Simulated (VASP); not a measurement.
Crystal: Si2Ge3.

```
Si Ge
1.0
     2.75621    0.00000    0.00000
    -1.37811    2.38695    0.00000
     0.00000    0.00000   13.64328
Si Ge
2 3
Cartesian
  0.0000 0.0000 8.1264
  0.0000 0.0000 5.5169
  0.0000 0.0000 10.8273
  0.0000 0.0000 0.0000
  0.0000 0.0000 2.8160
```

* Program: VASP 6.6.1
* Task: relaxation of cell and atoms
* Functional: PBE
* Potentials or basis: VASP PAW PBE potentials, release 64 (Si, Ge_d)
* Cutoff: 600 eV
* k mesh: 18 × 18 × 4
* Occupations: gaussian, width 0.1 eV
* Spin: no spin polarisation

At the start: pressure -0.9 GPa; volume 17.95 Å³/atom.

Task: Where does the relaxation end?

Result: Over 11 steps the energy falls by 29.9 meV/atom and the volume is 17.67 Å³/atom (-1.6 %); space group P6/mmm (No. 191, to 0.1 Å) before and after.

Step by step:
```
step  energy change (eV)  largest force (eV/Å)  pressure (GPa)  volume (Å³)
   1              0.0000                0.1743           -0.90        89.76
   2             -0.1449                0.1158           -0.09        88.35
   3             -0.1452                0.1151           -0.08        88.27
   4             -0.1452                0.1155           -0.03        88.31
   5             -0.1470                0.0972           -0.01        88.27
   6             -0.1492                0.0565            0.15        88.18
   7             -0.1497                0.0027           -0.10        88.51
   8             -0.1497                0.0139           -0.09        88.44
   9             -0.1497                0.0165           -0.05        88.43
  10             -0.1497                0.0154           -0.05        88.43
  11             -0.1497                0.0068            0.03        88.35
```

Final structure:
```cif
data_structure
_symmetry_space_group_name_H-M 'P 1'
_symmetry_Int_Tables_number 1
_cell_length_a 2.7990
_cell_length_b 2.7990
_cell_length_c 13.0222
_cell_angle_alpha 90.000
_cell_angle_beta 90.000
_cell_angle_gamma 120.000
_cell_volume 88.35
loop_
_atom_site_label
_atom_site_type_symbol
_atom_site_fract_x
_atom_site_fract_y
_atom_site_fract_z
_atom_site_occupancy
Si1 Si 0.00000 0.00000 0.59392 1
Si2 Si 0.00000 0.00000 0.40608 1
Ge1 Ge 0.00000 0.00000 0.79093 1
Ge2 Ge 0.00000 0.00000 0.00000 1
Ge3 Ge 0.00000 0.00000 0.20907 1
```

Caveat: the highest band isn't always empty, so the run may have too few bands.

The PBE cell relaxation behind this (5 atoms in its input) took 15 min on one MPI rank of Intel Xeon 6975P-C (Granite Rapids). The command was `mpirun -np 1 vasp_std > vasp.out`. The host was shared with other jobs.

A second look at the settings:

The output of the VASP run above holds a warning:

```
Your highest band is occupied at some k-points! Unless you are
performing a calculation for an insulator or semiconductor, without
unoccupied bands, you have included TOO FEW BANDS!! Please increase
the parameter NBANDS in file INCAR to ensure that the highest band
is unoccupied at all k-points. It is always recommended to include
a few unoccupied bands to accelerate the convergence of
molecular-dynamics runs (even for insulators or semiconductors),
since the presence of unoccupied bands improves wavefunction
prediction and helps to suppress 'band-crossings'.
```

With 30 bands the highest one wasn't always empty. A run without an empty band can't tell whether further states should be occupied, and if they should, its results are off.

The run was repeated with this line in the INCAR, all else as before:

```
NBANDS = 42
```

The warning no longer appears.

|  | first run | second run |
| --- | --- | --- |
| relaxed volume per atom (Å³) | 17.67 | 17.68 |
| relaxed length of the first cell vector (Å) | 2.799 | 2.800 |
| relaxed length of the third cell vector (Å) | 13.022 | 13.023 |

Here the values hardly move, which could only be known by checking.

Both runs used VASP 6.6.1, the later one in a build with local bug fixes. The second took 28 min on one core of an Intel Xeon 6975P-C, on a shared host.
